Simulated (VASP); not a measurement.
A run of VASP 6.6.1 is set up as follows.

File INCAR:

```
PREC = Accurate ; ENCUT = 520
EDIFF = 1E-8 ; ISMEAR = 0
SIGMA = 0.01 ; LREAL = False
LASPH = True ; NELM = 60
ALGO = Normal ; ISIF = 2
LWAVE = False ; LCHARG = False
METAGGA = R2SCAN ; LMIXTAU = True
LCALCEPS = True
```

KPOINTS

```
Automatic mesh
0
Gamma
  6 6 6
```

File POSCAR:

```
Si
1.0
   -0.0506090239      2.7259522496      2.7259522496
    2.7259522496     -0.0506090239      2.7259522496
    2.7259522496      2.7259522496     -0.0506090239
Si
2
Direct
   -0.0011050607     -0.0011050607     -0.0011050607
    0.2511050607      0.2511050607      0.2511050607
```

Potentials or basis: VASP PAW PBE potentials, release 64 (Si).

The run is started by

```bash
$ cat potpaw_PBE.64/Si/POTCAR > POTCAR
$ mpirun -np 1 vasp_std > vasp.out
```

Q: Predict the electronic dielectric tensor (diagonal).

A: 11.36.

Q: Predict the Born charges (mean of the diagonal).

A: Si +0.00 e.

Q: What does it give for the band gap on the k mesh?

A: 0.70 eV (least direct gap 2.49 eV).

Dipole moments of the cell (e·Å, modulo the quantum; the electronic one includes what the last applied field induces): ionic 5.401, 5.401, 5.401; electronic 0.000, 0.000, 0.024

Caveat: the cell differs from its parent crystal (epitaxial 111 strain +2.0%). A k mesh can miss the band edges.

The VASP run behind this (2 atoms in its input) needed 37 min on one MPI rank of Intel Xeon 8259CL. The host was shared with other jobs.

Refining the calculation:

The output of the VASP run above holds a warning:

```
One or more components of EFIELD_PEAD are too large for comfort. In
all probability, you are too near to the onset of Zener tunneling.
Possible SOLUTIONS:
) Choose a smaller electric field.
) Use a less dense grid of k-points.
```

The finite field is too strong for this gap and k mesh. Near the onset of Zener tunnelling the polarised state is no longer stable, and the response needn't be linear. A weaker field also needs a tight EDIFF, as the signal shrinks with it.

So the calculation was run again with this line in the INCAR, and nothing else changed:

```
EFIELD_PEAD = 0.002 0.002 0.002
```

The warning no longer appears.

|  | first run | second run |
| --- | --- | --- |
| electronic dielectric constant, mean of the diagonal | 11.36 | 11.40 |

Here the values hardly move, which could only be known by checking.

Both runs used VASP 6.6.1, the later one in a build with local bug fixes. The second took 263 s on one core of an Intel Xeon 6975P-C, on a shared host.
